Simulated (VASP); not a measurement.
Set up this calculation in VASP 6.6.1, as the native input.

| Quantity | Value |
| --- | --- |
| Task | G0W0 quasiparticle levels |
| Functional | PBE |
| Potentials or basis | VASP PAW PBE potentials, release 64 (K_sv_GW, Nb_sv_GW, O_GW) |
| Cutoff | 500 eV |
| k mesh | 4 × 4 × 4 |
| Occupations | gaussian, width 0.01 eV |
| Spin | no spin polarisation |
| Dipole correction | no |
| GW scheme | G0W0 |
| GW iterations | 1 |
| Cutoff of the response function | 60 |
| Frequency points | 48 |
| Empty bands | 170 |
| Further INCAR settings | ALGO = EVGW0; EDIFF = 1e-08; NBANDS = 190 |

KNbO3:

```
K Nb O
1.0
     3.97524    0.00000    0.00000
     0.00000    3.97524    0.00000
     0.00000    0.00000    4.10729
K Nb O
1 1 3
Cartesian
  0.0000 0.0000 0.0595
  1.9876 1.9876 2.0423
  1.9876 1.9876 0.1970
  1.9876 0.0000 2.2227
  0.0000 1.9876 2.2227
```

These files were run (other wordings do the same):

POSCAR

```
KNbO3
1.0
    3.9752400309      0.0000000000      0.0000000000
    0.0000000000      3.9752400309      0.0000000000
    0.0000000000      0.0000000000      4.1072937786
K Nb O
1 1 3
Direct
    0.0000000000      0.0000000000      0.0144838248
    0.5000000000      0.5000000000      0.4972312424
    0.5000000000      0.5000000000      0.0479570781
    0.5000000000      0.0000000000      0.5411639273
    0.0000000000      0.5000000000      0.5411639273
```

INCAR.step1

```
PREC = Accurate
ENCUT = 500
EDIFF = 1E-8
ISMEAR = 0
SIGMA = 0.01
LREAL = F
LASPH = T
NELM = 100
ALGO = Normal
LWAVE = T
LCHARG = F
GGA = PE
```

INCAR.step2

```
PREC = Accurate
ENCUT = 500
EDIFF = 1E-8
ISMEAR = 0
SIGMA = 0.01
LREAL = F
LASPH = T
NELM = 1
ALGO = Exact
LWAVE = T
LCHARG = F
GGA = PE
NBANDS = 190
LOPTICS = T
ISTART = 1
```

INCAR.step3

```
PREC = Accurate
ENCUT = 500
EDIFF = 1E-8
ISMEAR = 0
SIGMA = 0.01
LREAL = F
LASPH = T
ALGO = EVGW0
LWAVE = F
LCHARG = F
GGA = PE
NELMGW = 1
NBANDS = 190
ENCUTGW = 60
NOMEGA = 48
PRECFOCK = Fast
ISTART = 1
NBANDSGW = 28
```

KPOINTS

```
regular mesh
0
Gamma
  4 4 4
```

Potentials or basis: VASP PAW PBE potentials, release 64 (K_sv_GW, Nb_sv_GW, O_GW).

Command:

```console
$ cat potpaw_PBE.64/K_sv_GW/POTCAR potpaw_PBE.64/Nb_sv_GW/POTCAR potpaw_PBE.64/O_GW/POTCAR > POTCAR
$ cp INCAR.step1 INCAR
$ mpirun -np 1 vasp_std > vasp.out
$ cp INCAR.step2 INCAR
$ mpirun -np 1 vasp_std > vasp.out
$ cp INCAR.step3 INCAR
$ mpirun -np 1 vasp_std > vasp.out
```

It gave:

```json
{
 "Quasiparticle gap": "2.97 eV",
 "Least direct quasiparticle gap": "3.90 eV",
 "Band gap of the starting levels on the mesh": "1.61 eV",
 "Least direct gap of the starting levels on the mesh": "2.49 eV"
}
```

Caveat: the k points lie up to 0.40 Å⁻¹ apart; screening cutoff and mesh are small and nothing is extrapolated, so the quasiparticle values aren't converged.

Run time: 16 min on 1 thread of Intel(R) Xeon(R) 6975P-C (Granite Rapids), with other jobs on the host, peak memory 1.2 GiB.

Refining the calculation:

There is a warning in the output of the VASP run above:

```
Automatic setting of frequency mesh for GW failed. Frequency mesh
properly not suitable for determining QP energies. Consider
increasing number of kpoints.
```

The frequency grid, with NOMEGA = 48 and OMEGAMAX left to VASP, is too coarse for a Kohn–Sham gap of 1.61 eV. The warning speaks of k-points, but it appears when OMEGAMAX/NOMEGA is more than about half the Kohn–Sham gap, and a denser frequency grid ends it on the same k mesh.

So the calculation was run again with these lines in the INCAR, all else as before:

```
NOMEGA = 96
OMEGAMAX = 30
```

The warning no longer appears. A third run, with NOMEGA = 192, tests whether that is enough.

|  | first run | second run | third run |
| --- | --- | --- | --- |
| quasiparticle gap (eV) | 2.97 | 2.82 | 2.81 |
| least direct quasiparticle gap (eV) | 3.90 | 3.74 | 3.73 |

The coarse grid made the gap 0.15 eV wider than the second run's. Refining further moves it by only 0.01 eV, so about 2.81 eV is the value to keep from these settings. The k mesh, the bands and the response cutoff are unchanged, so this says nothing about their convergence.

All runs used VASP 6.6.1, the later ones in a build with local bug fixes that don't change this comparison. The second took 40 min on one core of an Intel Xeon Platinum 8375C, on a shared host.
